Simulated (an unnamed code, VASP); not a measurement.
# Cross-check of PtSeS between VASP and the unnamed code

Wanted: the spread between two codes on one cell, functional and k mesh. The cell is taken from a series of runs on this material, whose earlier steps may have relaxed, scaled, displaced or heated it; both programs get it as it stands.

Program: the unnamed code. Level of theory: plane waves, with VASP 6.6.1 beside it; PBEsol. Results are calculated unless marked as measured.

### 1. The structure

The cell holds 3 atoms: 1 Pt, 1 S and 1 Se. Cell: a = 3.724 Å, b = 3.643 Å, c = 30.000 Å, α = 90.0°, β = 90.0°, γ = 120.7°. Vacuum lies along c.

### 2. VASP: zone-centre phonons, PBEsol

Second derivatives magnify differences that forces hide, and they need a tight electronic threshold.

Lines of VASP's logs that name or quote its potential files are left out.

File INCAR:

```
SYSTEM = PtSeS
PREC = Accurate
ENCUT = 500
EDIFF = 1E-08
NELM = 120
ISMEAR = 0
SIGMA = 0.01
LREAL = .FALSE.
ALGO = Normal
GGA = PS
NBANDS = 17
LASPH = .TRUE.
LORBIT = 11
LWAVE = .FALSE.
LCHARG = .FALSE.
ISIF = 2
LDIPOL = .TRUE.
IDIPOL = 3
DIPOL = 0.5 0.5 0.332
LVHAR = .TRUE.
IBRION = 8
GGA_COMPAT = .FALSE.
EFERMI = MIDGAP
NELMDL = -8
KPAR = 2
```

File POSCAR:

```
PtSeS
1.0
    3.7244611106      0.0000000000      0.0000000000
   -1.8622305553      3.1315319779      0.0000000000
    0.0000000000      0.0000000000     30.0000000000
Pt S Se
1 1 1
Direct
    0.0003132497      0.0006264995      0.3336310246
    0.3361304472      0.6722608944      0.3724377486
    0.6635563031      0.3271126061      0.2905978936
```

File KPOINTS:

```
Automatic mesh
0
Gamma
9 9 1
0 0 0
```

Potentials, in the order of the species: Pt, S and Se (PBE family, release 64).

Command:

```bash
$ mpirun -np 2 vasp_std
```

Numbers of over 12 decimals in the logs are rounded to 6 here.

The program printed:

```text
[banner, memory and clock lines left out]
running    2 mpi-ranks, on    1 nodes
 distrk:  each k-point on    1 cores,    2 groups
 distr:  one band on    1 cores,    1 groups

 POSCAR found type information on POSCAR PtS Se
 POSCAR found :  3 types and       3 ions
|                                                                             |
|               ----> ADVICE to this user running VASP <----                  |
|                                                                             |
|     You enforced a specific xc type in the INCAR file but a different       |
|     [... a line on the potential file left out ...]
|     I HOPE YOU KNOW WHAT YOU ARE DOING!                                     |
|                                                                             |

 LDA part: xc-table for (Slater+PW92), standard interpolation
 POSCAR, INCAR and KPOINTS ok, starting setup
 FFT: planning ... GRIDC
 FFT: planning ... GRID_SOFT
 FFT: planning ... GRID
 WAVECAR not read
 entering main loop
       N       E                     dE             d eps       ncg     rms          rms(c)
DAV:   1     0.174575397709E+03    0.17458E+03   -0.66630E+03   850   0.876E+02
DAV:   2     0.307125214929E+01   -0.17150E+03   -0.16250E+03  1441   0.158E+02
DAV:   3    -0.171160875043E+02   -0.20187E+02   -0.20062E+02  1103   0.705E+01
DAV:   4    -0.174472844720E+02   -0.33120E+00   -0.33064E+00  1153   0.109E+01
DAV:   5    -0.174539013561E+02   -0.66169E-02   -0.66148E-02  1202   0.145E+00
DAV:   6    -0.174541791506E+02   -0.27779E-03   -0.27777E-03  1235   0.279E-01
DAV:   7    -0.174541880937E+02   -0.89430E-05   -0.89430E-05  1265   0.436E-02
DAV:   8    -0.174541885240E+02   -0.43028E-06   -0.43025E-06  1266   0.840E-03    0.151E+01
DAV:   9    -0.165268744199E+02    0.92731E+00   -0.63545E+00  1116   0.233E+01    0.854E+00
DAV:  10    -0.163663188149E+02    0.16056E+00   -0.18835E+00  1029   0.135E+01    0.382E+00
DAV:  11    -0.162844280386E+02    0.81891E-01   -0.18434E-01  1129   0.431E+00    0.851E-01
DAV:  12    -0.162810580103E+02    0.33700E-02   -0.36425E-02  1245   0.153E+00    0.231E-01
DAV:  13    -0.162811601200E+02   -0.10211E-03   -0.25694E-03  1127   0.400E-01    0.142E-01
DAV:  14    -0.162812548643E+02   -0.94744E-04   -0.41966E-04  1219   0.118E-01    0.596E-02
[...]
DAV:  25    -0.162813047304E+02   -0.69487E-06   -0.10127E-08   975   0.494E-04    0.131E-04
DAV:  26    -0.162813049669E+02   -0.23651E-06   -0.76626E-10   972   0.155E-04    0.102E-04
DAV:  27    -0.162813052655E+02   -0.29863E-06   -0.51690E-09   902   0.234E-04    0.345E-05
DAV:  28    -0.162813053975E+02   -0.13199E-06   -0.73520E-10   929   0.955E-05    0.545E-05
DAV:  29    -0.162813054435E+02   -0.46013E-07    0.84510E-11   928   0.621E-05    0.110E-05
DAV:  30    -0.162813054725E+02   -0.29014E-07    0.27214E-10   832   0.387E-05    0.525E-06
DAV:  31    -0.162813054829E+02   -0.10357E-07    0.39658E-10   900   0.188E-05    0.315E-06
DAV:  32    -0.162813054877E+02   -0.47939E-08    0.42239E-10   818   0.136E-05
   1 F= -.16281305E+02 E0= -.16281305E+02  d E =0.000000E+00
 Linear response reoptimize wavefunctions to high precision
DAV:   1    -0.162813054898E+02   -0.21059E-08    0.44114E-10   894   0.829E-06
DAV:   2    -0.162813054898E+02   -0.40018E-10    0.44125E-10   976   0.169E-06
 Linear response DOF=           9
 Linear response progress:
  Degree of freedom:   1/  9
       N       E                     dE             d eps       ncg     rms          rms(c)
RMM:   1    -0.253531336630E+00   -0.25353E+00   -0.25520E-01  2566   0.335E+00
RMM:   2    -0.245056698915E+00    0.84746E-02   -0.82569E-03  2152   0.547E-01    0.226E-01
RMM:   3    -0.244750172353E+00    0.30653E-03   -0.53282E-04  2149   0.138E-01    0.137E-01
RMM:   4    -0.245214185218E+00   -0.46401E-03   -0.87676E-04  2254   0.161E-01    0.247E-02
RMM:   5    -0.245182374663E+00    0.31811E-04   -0.65077E-05  2265   0.503E-02    0.101E-02
[...]
RMM:  21    -0.275726745782E+00    0.67269E-08    0.91838E-09  1490   0.171E-05    0.525E-07
 first order change of Fermi-energy   0.11840E+01
 force on displaced ion       1 direction 3 :  -0.000  -0.247 -17.420
 Linear response progress:
  Degree of freedom:   4/  9
       N       E                     dE             d eps       ncg     rms          rms(c)
RMM:   1    -0.100327871133E+00   -0.10033E+00    0.22412E-02  3396   0.202E+00
RMM:   2    -0.981786840233E-01    0.21492E-02   -0.27621E-03  2294   0.323E-01    0.153E-01
RMM:   3    -0.982181601128E-01   -0.39476E-04   -0.10547E-04  2260   0.659E-02    0.831E-02
RMM:   4    -0.983469486985E-01   -0.12879E-03   -0.39018E-05  2382   0.384E-02    0.106E-02
RMM:   5    -0.983269215096E-01    0.20027E-04   -0.10497E-06  2485   0.796E-03    0.396E-03
RMM:   6    -0.983104305578E-01    0.16491E-04   -0.61561E-07  2501   0.305E-03    0.108E-03
RMM:   7    -0.983162596409E-01   -0.58291E-05   -0.25153E-07  2477   0.106E-03    0.268E-04
RMM:   8    -0.983168514931E-01   -0.59185E-06   -0.44072E-08  2554   0.317E-04    0.109E-04
RMM:   9    -0.983167800315E-01    0.71462E-07    0.25257E-08  2523   0.102E-04    0.531E-05
RMM:  10    -0.983167344229E-01    0.45609E-07    0.51342E-08  2397   0.954E-05    0.124E-05
[...]
RMM:   3    -0.132281471652E+00    0.20571E-02   -0.14209E-02  1552   0.437E-01    0.237E-01
RMM:   4    -0.130503237034E+00    0.17782E-02   -0.16829E-03  1497   0.182E-01    0.106E-01
RMM:   5    -0.130526390044E+00   -0.23153E-04   -0.27405E-04  1524   0.722E-02    0.212E-02
RMM:   6    -0.130677747013E+00   -0.15136E-03   -0.11554E-05  1541   0.182E-02    0.101E-02
RMM:   7    -0.130745572945E+00   -0.67826E-04   -0.32301E-06  1534   0.964E-03    0.471E-03
RMM:   8    -0.130812869730E+00   -0.67297E-04   -0.14704E-06  1509   0.546E-03    0.200E-03
RMM:   9    -0.130861734059E+00   -0.48864E-04   -0.13916E-06  1542   0.400E-03    0.118E-03
RMM:  10    -0.130906555142E+00   -0.44821E-04   -0.12660E-06  1522   0.334E-03    0.604E-04
RMM:  11    -0.130926192201E+00   -0.19637E-04   -0.67374E-07  1561   0.204E-03    0.286E-04
RMM:  12    -0.130930420267E+00   -0.42281E-05   -0.40811E-07  1588   0.106E-03    0.159E-04
RMM:  13    -0.130934597168E+00   -0.41769E-05   -0.10895E-06  1601   0.102E-03    0.779E-05
RMM:  14    -0.130934307390E+00    0.28978E-06    0.38564E-07  1615   0.352E-04    0.506E-05
RMM:  15    -0.130933685705E+00    0.62169E-06   -0.30720E-07  1647   0.301E-04    0.319E-05
RMM:  16    -0.130932548551E+00    0.11372E-05    0.25020E-08  1641   0.176E-04    0.174E-05
RMM:  17    -0.130931413154E+00    0.11354E-05   -0.30402E-07  1616   0.102E-04    0.142E-05
RMM:  18    -0.130931061650E+00    0.35150E-06   -0.11941E-07  1598   0.402E-05    0.541E-06
RMM:  19    -0.130930774542E+00    0.28711E-06    0.67719E-10  1586   0.437E-05    0.255E-06
RMM:  20    -0.130930768961E+00    0.55814E-08   -0.13247E-08  1521   0.162E-05    0.133E-06
 first order change of Fermi-energy  -0.10224E+01
 force on displaced ion       2 direction 3 :   0.000  -0.145 -10.340
 Linear response progress:
  Degree of freedom:   7/  9
       N       E                     dE             d eps       ncg     rms          rms(c)
RMM:   1    -0.756326992868E-01   -0.75633E-01    0.58270E-02  3400   0.149E+00
RMM:   2    -0.748931914574E-01    0.73951E-03   -0.24776E-03  2232   0.253E-01    0.114E-01
RMM:   3    -0.748854396765E-01    0.77518E-05   -0.10224E-04  2303   0.555E-02    0.649E-02
RMM:   4    -0.749255804231E-01   -0.40141E-04   -0.36733E-05  2424   0.357E-02    0.618E-03
RMM:   5    -0.749124319405E-01    0.13148E-04   -0.19705E-06  2523   0.643E-03    0.232E-03
RMM:   6    -0.749044260817E-01    0.80059E-05   -0.38565E-07  2515   0.234E-03    0.397E-04
RMM:   7    -0.749057016833E-01   -0.12756E-05    0.26577E-08  2535   0.683E-04    0.162E-04
RMM:   8    -0.749061362724E-01   -0.43459E-06   -0.37000E-08  2552   0.266E-04    0.703E-05
RMM:   9    -0.749061292511E-01    0.70213E-08   -0.16012E-08  2523   0.948E-05    0.355E-05
 first order change of Fermi-energy  -0.68954E-03
 force on displaced ion       3 direction 1 :  -9.079  -0.003   0.001
 Linear response progress:
  Degree of freedom:   8/  9
       N       E                     dE             d eps       ncg     rms          rms(c)
RMM:   1    -0.749731698762E-01   -0.74973E-01    0.56830E-02  2069   0.149E+00
RMM:   2    -0.743230158559E-01    0.65015E-03   -0.24091E-03  1366   0.247E-01    0.112E-01
RMM:   3    -0.743129726108E-01    0.10043E-04   -0.10136E-04  1424   0.540E-02    0.641E-02
RMM:   4    -0.743470456312E-01   -0.34073E-04   -0.33510E-05  1488   0.349E-02    0.700E-03
RMM:   5    -0.743403534280E-01    0.66922E-05   -0.24456E-06  1544   0.797E-03    0.384E-03
RMM:   6    -0.743320770298E-01    0.82764E-05   -0.49870E-07  1522   0.348E-03    0.116E-03
RMM:   7    -0.743290899911E-01    0.29870E-05   -0.79512E-08  1548   0.129E-03    0.292E-04
RMM:   8    -0.743299141171E-01   -0.82413E-06   -0.80302E-10  1547   0.511E-04    0.123E-04
RMM:   9    -0.743300884720E-01   -0.17435E-06   -0.51142E-09  1546   0.216E-04    0.483E-05
RMM:  10    -0.743299966408E-01    0.91831E-07   -0.10077E-09  1542   0.748E-05    0.250E-05
RMM:  11    -0.743299896370E-01    0.70038E-08   -0.72939E-09  1526   0.578E-05    0.577E-06
 first order change of Fermi-energy  -0.35780E+00
 force on displaced ion       3 direction 2 :   0.000  -9.470  -0.119
 Linear response progress:
  Degree of freedom:   9/  9
       N       E                     dE             d eps       ncg     rms          rms(c)
RMM:   1    -0.116748413724E+00   -0.11675E+00    0.45741E-02  2266   0.152E+00
RMM:   2    -0.111715124281E+00    0.50333E-02   -0.44783E-03  1510   0.378E-01    0.244E-01
RMM:   3    -0.109804800476E+00    0.19103E-02   -0.12587E-02  1560   0.415E-01    0.214E-01
RMM:   4    -0.108172657946E+00    0.16321E-02   -0.13538E-03  1499   0.166E-01    0.934E-02
RMM:   5    -0.108124620776E+00    0.48037E-04   -0.36062E-04  1523   0.817E-02    0.259E-02
RMM:   6    -0.108273141435E+00   -0.14852E-03   -0.12669E-05  1538   0.189E-02    0.102E-02
RMM:   7    -0.108359778238E+00   -0.86637E-04   -0.34808E-06  1547   0.920E-03    0.399E-03
RMM:   8    -0.108397125617E+00   -0.37347E-04   -0.97660E-07  1523   0.451E-03    0.236E-03
RMM:   9    -0.108443401851E+00   -0.46276E-04   -0.96224E-07  1509   0.348E-03    0.117E-03
RMM:  10    -0.108499907648E+00   -0.56506E-04   -0.13745E-06  1525   0.370E-03    0.812E-04
RMM:  11    -0.108524601832E+00   -0.24694E-04   -0.12083E-06  1600   0.267E-03    0.388E-04
RMM:  12    -0.108526842414E+00   -0.22406E-05   -0.10524E-07  1588   0.679E-04    0.209E-04
RMM:  13    -0.108531727957E+00   -0.48855E-05   -0.24594E-07  1609   0.101E-03    0.127E-04
RMM:  14    -0.108530723910E+00    0.10040E-05   -0.49468E-07  1643   0.452E-04    0.641E-05
[...]
RMM:  19    -0.108527271148E+00    0.17150E-06   -0.78739E-08  1582   0.335E-05    0.318E-06
RMM:  20    -0.108527186033E+00    0.85114E-07   -0.37917E-08  1555   0.252E-05    0.160E-06
RMM:  21    -0.108527214706E+00   -0.28673E-07   -0.25614E-08  1509   0.176E-05    0.916E-07
RMM:  22    -0.108527246451E+00   -0.31745E-07   -0.13344E-08  1503   0.137E-05    0.734E-07
RMM:  23    -0.108527289547E+00   -0.43096E-07   -0.99914E-09  1514   0.138E-05    0.466E-07
RMM:  24    -0.108527315388E+00   -0.25841E-07   -0.95770E-09  1484   0.129E-05    0.265E-07
RMM:  25    -0.108527330807E+00   -0.15419E-07   -0.52149E-09  1493   0.128E-05    0.191E-07
RMM:  26    -0.108527332598E+00   -0.17908E-08   -0.12925E-08  1443   0.126E-05    0.902E-08
 first order change of Fermi-energy  -0.17660E+00
 force on displaced ion       3 direction 3 :   0.000  -0.133 -10.821
 Linear response finished
```

OUTCAR, selected parts (step 2):

```text
ion  position               nearest neighbor table
   1  0.000  0.001  0.334-   2 2.40   2 2.43   2 2.43   3 2.47   3 2.49   3 2.49
   2  0.336  0.672  0.372-   1 2.40   1 2.43   1 2.43
   3  0.664  0.327  0.291-   1 2.47   1 2.49   1 2.49

  LATTYP: Found a base centered orthorhombic cell.
 ALAT       =     3.7244611106
 B/A-ratio  =     1.6816027258
 C/A-ratio  =     8.0548565575

 Subroutine GETGRP returns: Found  2 space group operations
 (whereof  2 operations were pure point group operations)

The static configuration has the point symmetry C_1h.

 Found     25 irreducible k-points:

   k-points           NKPTS =     25   k-points in BZ     NKDIM =     25   number of bands    NBANDS=     17

   dimension x,y,z NGX =    28 NGY =   28 NGZ =  224
   dimension x,y,z NGXF=    56 NGYF=   56 NGZF=  448

   ENCUT  =  500.0 eV  36.75 Ry    6.06 a.u.   6.79  6.64 54.70*2*pi/ulx,y,z

   NELECT =      22.0000    total number of electrons

 k-points in reciprocal lattice and weights: Automatic mesh
   0.00000000  0.00000000  0.00000000       0.012
   0.11111111  0.00000000  0.00000000       0.049
   0.22222222 -0.00000000  0.00000000       0.049
   0.33333333 -0.00000000  0.00000000       0.049
   0.44444444 -0.00000000  0.00000000       0.049
   0.00000000  0.11111111  0.00000000       0.025
   0.11111111  0.11111111  0.00000000       0.049
   0.22222222  0.11111111  0.00000000       0.049
   0.33333333  0.11111111  0.00000000       0.049
[...]
0.00000000  0.44444444  0.00000000       0.025
   0.11111111  0.44444444  0.00000000       0.025

 dipolmoment           0.000000      0.000000      0.044436 electrons x Angstroem

 average (electrostatic) potential at core
       1 -78.0619       2 -95.3143       3 -62.0267

  Total       -1.7505346     -0.4835169     -0.0257338      0.0000000     -0.0002237      0.0000000
  in kB       -8.0156680     -2.2140157     -0.1178344      0.0000000     -0.0010244      0.0000000
  external PRESSURE =      -3.4491727 kB  Pullay stress =       0.0000000 kB

  energy-cutoff  :      500.00
  volume of cell :      349.90
      direct lattice vectors                 reciprocal lattice vectors
     3.724461111  0.000000000  0.000000000     0.268495219  0.159666260  0.000000000
    -1.862230555  3.131531978  0.000000000     0.000000000  0.319332521  0.000000000
     0.000000000  0.000000000 30.000000000     0.000000000  0.000000000  0.033333333

 POSITION                                       TOTAL-FORCE (eV/Angst)
 -----------------------------------------------------------------------------------
     -0.00000      0.00196     10.00893         0.000000      0.001091      0.021635
      0.00000      2.10521     11.17313         0.000000     -0.000708     -0.013398
      1.86223      1.02436      8.71794         0.000000     -0.000383     -0.008237
 -----------------------------------------------------------------------------------
    total drift:                               -0.000000     -0.000076      0.000029

 Eigenvectors and eigenvalues of the dynamical matrix
 ----------------------------------------------------

   1 f  =    9.459850 THz    59.437990 2PiTHz  315.546625 cm-1    39.122778 meV
             X         Y         Z           dx          dy          dz
     -0.000000  0.001962 10.008931    -0.000000   -0.039433   -0.364618
      0.000000  2.105206 11.173132     0.000000    0.084233    0.926439
      1.862231  1.024364  8.717937     0.000000    0.008248   -0.006756

   2 f  =    8.701377 THz    54.672367 2PiTHz  290.246709 cm-1    35.985989 meV
             X         Y         Z           dx          dy          dz
     -0.000000  0.001962 10.008931     0.000000   -0.412303    0.030849
      0.000000  2.105206 11.173132     0.000000    0.903309   -0.088120
      1.862231  1.024364  8.717937    -0.000000    0.072445    0.008571

   3 f  =    8.359303 THz    52.523053 2PiTHz  278.836350 cm-1    34.571286 meV
             X         Y         Z           dx          dy          dz
     -0.000000  0.001962 10.008931    -0.415034   -0.000000    0.000000
      0.000000  2.105206 11.173132     0.906783   -0.000000   -0.000000
      1.862231  1.024364  8.717937     0.074105   -0.000000    0.000000

   4 f  =    6.693401 THz    42.055876 2PiTHz  223.267812 cm-1    27.681668 meV
             X         Y         Z           dx          dy          dz
     -0.000000  0.001962 10.008931    -0.000000   -0.034735   -0.467432
      0.000000  2.105206 11.173132    -0.000000   -0.031308   -0.176979
      1.862231  1.024364  8.717937     0.000000    0.074528    0.861652

   5 f  =    6.260196 THz    39.333973 2PiTHz  208.817669 cm-1    25.890080 meV
             X         Y         Z           dx          dy          dz
     -0.000000  0.001962 10.008931     0.000000    0.435742   -0.042147
      0.000000  2.105206 11.173132     0.000000    0.266815   -0.014137
      1.862231  1.024364  8.717937    -0.000000   -0.855143    0.075457

   6 f  =    6.134749 THz    38.545763 2PiTHz  204.633191 cm-1    25.371271 meV
             X         Y         Z           dx          dy          dz
     -0.000000  0.001962 10.008931     0.436598   -0.000000    0.000000
      0.000000  2.105206 11.173132     0.269966   -0.000000    0.000000
      1.862231  1.024364  8.717937    -0.858196    0.000000    0.000000

   7 f/i=    0.000670 THz     0.004207 2PiTHz    0.022335 cm-1     0.002769 meV
             X         Y         Z           dx          dy          dz
     -0.000000  0.001962 10.008931    -0.000000    0.798354    0.002748
      0.000000  2.105206 11.173132    -0.000000    0.323672    0.001126
      1.862231  1.024364  8.717937    -0.000000    0.507794    0.001745

   8 f/i=    0.001702 THz     0.010692 2PiTHz    0.056763 cm-1     0.007038 meV
             X         Y         Z           dx          dy          dz
     -0.000000  0.001962 10.008931     0.798204    0.000000    0.000000
      0.000000  2.105206 11.173132     0.323827    0.000000    0.000000
      1.862231  1.024364  8.717937     0.507944    0.000000    0.000000

   9 f/i=    0.069885 THz     0.439098 2PiTHz    2.331099 cm-1     0.289019 meV
             X         Y         Z           dx          dy          dz
     -0.000000  0.001962 10.008931     0.000000   -0.002145    0.803633
      0.000000  2.105206 11.173132     0.000000   -0.001782    0.320035
      1.862231  1.024364  8.717937     0.000000   -0.002275    0.501737

 ELASTIC MODULI CONTR FROM IONIC RELAXATION (kBar)
 Direction    XX          YY          ZZ          XY          YZ          ZX
 --------------------------------------------------------------------------------
 XX        -152.1172    -89.5045   -143.1510     -0.0000     63.5495      0.0000
 YY         -89.5045   -175.6119   -148.3725      0.0000    -80.8402     -0.0000
 ZZ        -143.1510   -148.3725   -168.7833     -0.0000     -1.4973      0.0000
 XY          -0.0000      0.0000     -0.0000    -34.9807      0.0000     64.2266
 YZ          63.5495    -80.8402     -1.4973      0.0000   -141.6314     -0.0000
 ZX           0.0000     -0.0000      0.0000     64.2266     -0.0000   -119.2536
 --------------------------------------------------------------------------------

 vacuum level on the upper side and lower side of the slab         2.264         1.574
```

The gap is read on the k-mesh alone, so it is an upper bound where the band edges lie off the mesh. Energies printed during the response cycles are not total energies of the cell. The PAW data sets were made with PBE, which is usual practice but a small mismatch for other functionals.

### Rerun: the dipole correction in a response run

The input of VASP's phonon run in step 2 combines linear response (IBRION = 8) with the dipole correction (LDIPOL). VASP doesn't warn of that, but in this version the combination can spoil the modes that move atoms along the normal.

The rerun leaves the dipole correction out. Changes to INCAR:

```diff
-LDIPOL = .TRUE.
-IDIPOL = 3
-DIPOL = 0.5 0.5 0.332
-LVHAR = .TRUE.
-KPAR = 2
+KPAR = 8
```

KPAR shares the k points among the ranks. The runs of the test:

| run | LDIPOL |
| --- | --- |
| first run | on |
| rerun | off |
| finite displacements | on |

The modes in cm⁻¹, with imaginary ones negative and each column sorted, so that a row need not be the same vibration throughout:

| no. | first run | rerun | finite displacements |
| --- | --- | --- | --- |
| 1 | -2.3 | -0.1 | -0.1 |
| 2 | -0.1 | 0.0 | 0.0 |
| 3 | 0.0 | 0.0 | 0.0 |
| 4 | 204.6 | 204.6 | 204.7 |
| 5 | 208.8 | 208.8 | 208.8 |
| 6 | 223.3 | 223.3 | 223.2 |
| 7 | 278.8 | 278.8 | 278.9 |
| 8 | 290.2 | 290.3 | 290.3 |
| 9 | 315.5 | 314.5 | 314.6 |

Finite displacements (IBRION = 6) are an independent check, and do work with the dipole correction. Row by row, the rerun and that check differ by at most 0.2 cm⁻¹. Differences are taken before rounding. The first run was on 2 MPI ranks of Intel Xeon Platinum 8375C at 2.90GHz (Ice Lake), shared host. The new runs used another build of VASP 6.6.1, on 8 MPI ranks of AMD EPYC (Zen 4) in a virtual machine, shared host.

Row by row, the first run and the rerun differ by at most 2.3 cm⁻¹. The other numbers above are still those of the first settings.

(Continued in part 2 of 2.)

[Lines on the potential files, build, host, timing and source positions are cut from VASP's logs without a mark.]

[Logs are printed without paths, hosts, clocks, repeated set-up lines and the standing remarks that a program may print on its own settings, such as how far it seeks lower states.]

[Hosts, paths, dates, database ids (printed as entryN), source tags and the programs' standing remarks are cut or masked in the printed files.]

[VASP runs that did not converge can be left out without a line of their own.]
